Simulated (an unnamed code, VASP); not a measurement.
# TiO2: VASP beside the unnamed code, part 2 of 2

One calculation is typed for both programs; each brings its own data sets. How far apart do they land? The cell is taken from a series of runs on this material, whose earlier steps may have relaxed, scaled, displaced or heated it; both programs get it as it stands.

VASP 6.6.1 and the unnamed code.

So far: Starting point; VASP: G0W0 gap, LDA.

## (3) the unnamed code: G0W0 gap, LDA

Level of this step: the unnamed code beside VASP: G0W0 on Kohn-Sham DFT, plane waves, LDA (unnamed code).

The unnamed code runs on its PAW soft_1 files.

The same cell, functional (in two slightly different forms) and mesh now go to the unnamed code, which takes its cutoff from its data sets.

Contents of input.yaml:

```yaml
crystal:
  lattice:
    - [4.5226228022, 0.0, 0.0]
    - [0.0, 5.51961944, 0.0]
    - [0.0, 0.0, 4.90919686]
  atoms:
    - { symbol: Ti, position: [0.5, 0.6729646261, 0.75] }
    - { symbol: Ti, position: [0.0, 0.8270353739, 0.25] }
    - { symbol: Ti, position: [0.5, 0.3270353739, 0.25] }
    - { symbol: Ti, position: [0.0, 0.1729646261, 0.75] }
    - { symbol: O, position: [0.7271634211, 0.6210825866, 0.0821534767] }
    - { symbol: O, position: [0.2271634211, 0.8789174134, 0.9178465233] }
    - { symbol: O, position: [0.7728365789, 0.8789174134, 0.5821534767] }
    - { symbol: O, position: [0.2728365789, 0.6210825866, 0.4178465233] }
    - { symbol: O, position: [0.7271634211, 0.3789174134, 0.5821534767] }
    - { symbol: O, position: [0.2271634211, 0.1210825866, 0.4178465233] }
    - { symbol: O, position: [0.7728365789, 0.1210825866, 0.0821534767] }
    - { symbol: O, position: [0.2728365789, 0.3789174134, 0.9178465233] }
kpoints:
  mp_grid: { grid: [4, 2, 4] }
hamiltonian:
  xc: lda
  pseudopotentials: { kind: paw, paw: { folder: soft_1 }, xc_functional: pbe }
scf:
  occupations: { method: fixed }
gw:
  n_empty_bands: 463
  ecut_chi: 140
  qp_bands: [v4, c4]
  qp_kpoints: band_edges
  screening: { model: contour_deformation }
```

The run is started by

```console
$ dft run input.yaml --threads 2 --pin off --max-ram 92160MiB --backend cuda --events-out ev --progress --plain --runs-dir out --devices 1 --max-vram 13GiB
```

Numbers of over 12 decimals in the logs are rounded to 6 here.

The log of the run:

```text
GPUs: using 1 of 1 available (devices: 1).
Engine: dft, x86_64-unknown-linux-gnu
Pseudopotentials: kind: paw
Pseudopotential: Ti, paw, valence charge 12, recommended cutoff 420 eV (normal), soft_1/Ti.paw
Pseudopotential: O, paw, valence charge 6, recommended cutoff 420 eV (normal), soft_1/O.paw
Functional definition: SPW92
  exchange = slater_x
  correlation = pw_c
device memory: the entry about to start is reckoned to put 1.8 GiB on a device that reports 73.1 GiB free (of which the cap on the GPU budget leaves the run 13.0 GiB)
GPU FFT provider: cuFFT
GPU libraries: cuBLAS 13.8.2, cuFFT 12.4.0, cuSOLVER 12.3.4
Crystal: 12 atoms, lattice volume = 122.549 Å³
Basis set: ecut = 420 eV, 2405 PW (Γ)
Bands: 60, of which v1, the nominal top of the filled ones, is band 48 counted from 1 (47 counted from 0)
Symmetry: 8 space group operations
Space group: Pbcn (ITA 60), of the structure as read, at distance tolerance 5.0e-5 Å
k-points: 18 of 32
Non-local potential: Ti, projectors of the file, l = 0: 3, l = 1: 2, l = 2: 3, l = 3: 1
Non-local potential: O, projectors of the file, l = 0: 2, l = 1: 2, l = 2: 1
PAW form: soft (Blöchl's): semilocal exchange-correlation on the pseudo side does not see the compensation charge
PAW frozen core: Ti, regenerated for the run's functional, and the local potential with it (the file was generated under x = pbe(κ = 0.804, μ = 0.219515), c = pbe(β = 0.066725))
PAW frozen core: O, regenerated for the run's functional, and the local potential with it (the file was generated under x = pbe(κ = 0.804, μ = 0.219515), c = pbe(β = 0.066725))
PAW one-centre angular grid: Ti, 590 points (default); XC on 64 Gauss nodes
PAW one-centre angular grid: O, 110 points (default); XC on 64 Gauss nodes
Initial density: superposition of atomic densities (chi_scale 0.1, normalization cell, long waves kept (reshape's long-wave potential 0.00 eV rms))
Initial wavefunctions: pseudopotential atomic-orbital guess
GPU buffer pool allocated for 46080 grid points (all kernels)
GPU transforms: local potential and band sums: pruned to the plane-wave sphere, on 32×40×36
Functional: x = slater, c = lda
SCF iter   1: F=—  HF=-14261.281844 eV  |F-HF|=—  |Δ(HF+E_count)|=         —  Δρ=5.37e-2  dr2=3.06e0  ethr=3.10e-3  ⟨swp⟩=3.1  Hψ=3076  notcnv=0  defer=119
preconditioner: auto → Resta (q_TF=auto, 2.619 Å⁻¹)  ε∞=8.8  [insulator: Δε(μ)=2.608 eV  Ē_g=9.616 eV  n_scr=34 (ndim 8)  ℏωp=26.8 eV  f_vac=0.000  ε∞_Penn≈8.8]
SCF iter   2: F=—  HF=-14261.032368 eV  |F-HF|=—  |Δ(HF+E_count)|=   2.49e-1  Δρ=3.22e-2  dr2=9.62e-1  ethr=3.10e-3  ⟨swp⟩=3.0  Hψ=1891  notcnv=0  defer=131
SCF iter   3: F=—  HF=-14260.947726 eV  |F-HF|=—  |Δ(HF+E_count)|=   8.46e-2  Δρ=2.17e-2  dr2=5.99e-1  ethr=1.00e-3  ⟨swp⟩=2.0  Hψ=1486  notcnv=0  defer=122
SCF iter   4: F=—  HF=-14260.841046 eV  |F-HF|=—  |Δ(HF+E_count)|=   1.07e-1  Δρ=4.13e-3  dr2=1.87e-2  ethr=6.24e-4  ⟨swp⟩=2.0  Hψ=1570  notcnv=0  defer=122
SCF iter   5: F=—  HF=-14260.842206 eV  |F-HF|=—  |Δ(HF+E_count)|=   1.16e-3  Δρ=1.27e-3  dr2=2.54e-3  ethr=1.95e-5  ⟨swp⟩=2.6  Hψ=1475  notcnv=0  defer=173
SCF iter   6: F=—  HF=-14260.842171 eV  |F-HF|=—  |Δ(HF+E_count)|=   3.46e-5  Δρ=2.72e-4  dr2=7.39e-5  ethr=2.65e-6  ⟨swp⟩=2.0  Hψ=1437  notcnv=0  defer=173
SCF iter   7: F=—  HF=-14260.842176 eV  |F-HF|=—  |Δ(HF+E_count)|=   4.44e-6  Δρ=3.90e-5  dr2=1.94e-6  ethr=7.70e-8  ⟨swp⟩=2.3  Hψ=1537  notcnv=0  defer=116
SCF iter   8: F=-14260.842176 eV  HF=-14260.842176 eV  |F-HF|=4.64e-8  |Δ(HF+E_count)|=   1.64e-7  Δρ=8.88e-6  dr2=8.16e-8  ethr=1.04e-10  ⟨swp⟩=8.3  Hψ=4221  notcnv=0
SCF 1 converged in 8 iterations: F = -14260.842176 eV  dr2 = 8.16e-8
  greatest PAW one-centre occupation: 0.998 electrons in one spin orbital (limit 2), on the Ti atom at site 3 (counted from 0), in its partial waves of l = 0
device memory: the entry about to start is reckoned to put 2.1 GiB (of the 2.2 GiB reckoned in all, the device holds 0.1 GiB already) on a device that reports 71.4 GiB free (of which the cap on the GPU budget leaves the run 13.0 GiB)
NSCF: frozen V_eff on 18 k-points
the band table was solved once the SCF had ended and its energy, with any forces and stress, was formed, with the checks that follow a solve (4165 applications of the Hamiltonian). They found nothing against the state; the energy, forces and stress were not computed again (output.eigenvalues in the input reference)
device memory: the entry about to start is reckoned to put 3.6 GiB on a device that reports 70.7 GiB free (of which the cap on the GPU budget leaves the run 13.0 GiB)
NSCF: frozen V_eff on 18 k-points
G₀W₀ screening: q 1/18
[... further progress lines ...]
SCF converged after 8 iterations
Free energy (F): -14260.842176 eV
Harris-Foulkes:  -14260.842176 eV  (|F-HF|=4.64e-8)
Internal energy: -14260.842176 eV  (E = F + TS)
E sigma→0 (E₀):  -14260.842176 eV
Fermi energy:    8.607666 eV
--- Per-component energies (eV) ---
  E_band       = -776.193882
[...]
4    51     11.6424   -13.9285    -7.2907   -22.6737  0.7074    13.1566    13.0969  root
     4    52     11.6424   -13.9285    -7.2907   -22.6737  0.7074    13.1566    13.0969  root
     5    45      8.1451   -25.4607     4.4785   -20.8597  0.7089     8.0223     8.0226  root
     5    46      8.1451   -25.4607     4.4785   -20.8597  0.7089     8.0223     8.0226  root
     5    47      8.1451   -25.4607     4.4785   -20.8597  0.7089     8.0223     8.0226  root
     5    48      8.1451   -25.4607     4.4785   -20.8597  0.7089     8.0223     8.0226  root
     5    49     11.4622   -13.8959    -7.0768   -22.4125  0.7127    12.9559    12.9020  root
     5    50     11.4622   -13.8959    -7.0768   -22.4125  0.7127    12.9559    12.9020  root
     5    51     11.4622   -13.8959    -7.0768   -22.4125  0.7127    12.9559    12.9020  root
     5    52     11.4622   -13.8959    -7.0768   -22.4125  0.7127    12.9559    12.9020  root
     6    45      7.8354   -25.6788     4.2287   -21.3722  0.7142     7.7574     7.7575  root
     6    46      8.0479   -25.2489     4.5954   -20.5066  0.7068     7.9006     7.9011  root
     6    47      8.1950   -25.1949     4.0457   -21.1016  0.7107     8.1474     8.1475  root
     6    48      8.4527   -25.5681     4.4007   -21.0686  0.7102     8.3537     8.3539  root
     6    49     11.3581   -13.6853    -6.9991   -22.1421  0.7190    12.8671    12.8158  root
     6    50     11.4089   -13.5446    -7.3749   -22.4113  0.7138    12.9588    12.9007  root
     6    51     11.4092   -13.7444    -7.2460   -22.4764  0.7146    12.9526    12.8952  root
     6    52     11.6998   -13.8354    -7.3525   -22.6422  0.7059    13.2130    13.1541  root
     7    45      7.7964   -25.4232     4.2861   -21.0409  0.7107     7.7001     7.7003  root
     7    46      7.9073   -25.4208     4.2855   -21.0262  0.7143     7.7980     7.7982  root
     7    47      8.2203   -25.5795     4.5430   -20.9126  0.7086     8.0962     8.0965  root
     7    48      8.3947   -25.6796     4.5344   -21.0268  0.7090     8.2760     8.2763  root
     7    49     11.3941   -13.8651    -6.9896   -22.3147  0.7178    12.9064    12.8539  root
     7    50     11.4511   -13.6354    -7.1578   -22.2448  0.7146    12.9572    12.9026  root
[...]
17    45      7.7528   -25.2672     4.4943   -20.6395  0.7072     7.6192     7.6195  root
    17    46      7.7528   -25.2672     4.4943   -20.6395  0.7072     7.6192     7.6195  root
    17    47      7.7528   -25.2672     4.4943   -20.6395  0.7072     7.6192     7.6195  root
    17    48      7.7528   -25.2672     4.4943   -20.6395  0.7072     7.6192     7.6195  root
    17    49     11.5929   -13.9919    -6.9976   -22.4254  0.7132    13.0830    13.0289  root
    17    50     11.5929   -13.9919    -6.9976   -22.4254  0.7132    13.0830    13.0289  root
    17    51     11.5929   -13.9919    -6.9976   -22.4254  0.7132    13.0830    13.0289  root
    17    52     11.5929   -13.9919    -6.9976   -22.4254  0.7132    13.0830    13.0289  root
```

Run time: 31 s. Hardware: 1 × NVIDIA H100 80GB HBM3 (shared by up to 6 runs) with 2 threads of AMD EPYC 7R13 (Zen 3), shared host; peak memory 2.1 GiB.

## (4) Comparison

Known differences besides the potentials themselves: the two LDA forms differ slightly; fixed occupations in the unnamed code, narrow Gaussian smearing in VASP; the cutoff is 420 eV in the unnamed code and 440 eV in VASP; VASP's log shows a relativistic correction to its local exchange, the unnamed code's none; the unnamed code integrates over frequency by contour deformation, VASP on a grid of NOMEGA points. Total energies have different zeros and are not compared.

Both answers:

| quantity | unnamed code | VASP | difference |
| --- | --- | --- | --- |
| G0W0 gap on the mesh (eV) | 4.08 | 4.20 | -0.12 |
| Kohn-Sham gap under it (eV) | 2.55 | 2.55 | 0.00 |

## (5) Outcome

```
difference in G0W0 gap on the mesh (G0W0 gap, LDA) : -0.12 eV
```

What this shows: The difference in G0W0 gap on the mesh is -0.12 eV (G0W0 gap, LDA). Such differences can come from data sets, numerical settings and the points named under the comparisons, not from the functional's error against experiment.

## A fault in the set-up: too few frequencies

The run discussed here is from an earlier part, so its input isn't shown above.

One setting of VASP's G0W0 run needs a second look, although the log doesn't warn of it: the frequency grid. The input set NOMEGA = 64 and nothing else about the grid, which reaches 402 eV with a spacing of 1.00 eV near 10 eV. A coarse grid also brings a wide broadening, because the default CSHIFT goes as OMEGAMAX/NOMEGA, and that shifts the quasiparticle levels.

The rerun takes more frequencies, sets the end of the grid's dense part (OMEGAMAX), and fixes CSHIFT so that grid and broadening can be tested one at a time. After a fresh ground state and empty bands, the GW step runs with these changes:

```diff
-NOMEGA = 64
+NOMEGA = 384
+MAXMEM = 1400
+OMEGAMAX = 30
+CSHIFT = 0.2
```

MAXMEM only caps each rank's memory. One finer run alone wouldn't show convergence, so it is part of a series:

| run | NOMEGA | OMEGAMAX (eV) | CSHIFT (eV) | spacing near 10 eV (eV) | gap (eV) |
| --- | --- | --- | --- | --- | --- |
| first run | 64 | default | default | 1.00 | 4.200 |
| the same again | 64 | default | default | 1.00 | 4.200 |
| test | 192 | 30 | 0.4 | 0.31 | 4.108 |
| test | 192 | 30 | 0.2 | 0.31 | 4.082 |
| rerun | 384 | 30 | 0.2 | 0.15 | 4.092 |

Doubling the grid from 192 to 384 points moves the gap by 10 meV. Halving the broadening from 0.4 to 0.2 eV moves it by 26 meV. So the frequency integration is now good to about 0.03 eV. The first run was on 16 MPI ranks of Intel Xeon 6975P-C (Granite Rapids), shared host. The new runs used another build of VASP 6.6.1, on 32 MPI ranks of AMD EPYC (Zen 3) in a virtual machine, shared host.

The quasiparticle gap on this mesh is 4.09 eV, not 4.20 eV: the first grid put it 0.11 eV (3 %) too high. The GW correction to the starting gap is +1.54 eV in place of +1.65 eV. Anything else that rests on VASP's first quasiparticle levels still carries the first grid's error. The reruns keep the bands, response cutoff and k mesh of the first, so they say nothing about convergence in those.

Beside the unnamed code, whose run is unchanged:

| quantity (eV) | unnamed code | VASP, first | VASP, rerun | difference, first | difference, rerun |
| --- | --- | --- | --- | --- | --- |
| G0W0 gap | 4.08 | 4.20 | 4.09 | -0.12 | -0.01 |

The two programs' G0W0 gaps were 0.12 eV apart, and now are 0.01 eV apart. Most of the first difference came from VASP's frequency grid.

[Lines on the potential files, build, host, timing and source positions are cut from VASP's logs without a mark.]

[Logs are printed without paths, hosts, clocks, repeated set-up lines and the standing remarks that a program may print on its own settings, such as how far it seeks lower states.]

[Hosts, paths, dates, database ids (printed as entryN), source tags and the programs' standing remarks are cut or masked in the printed files.]
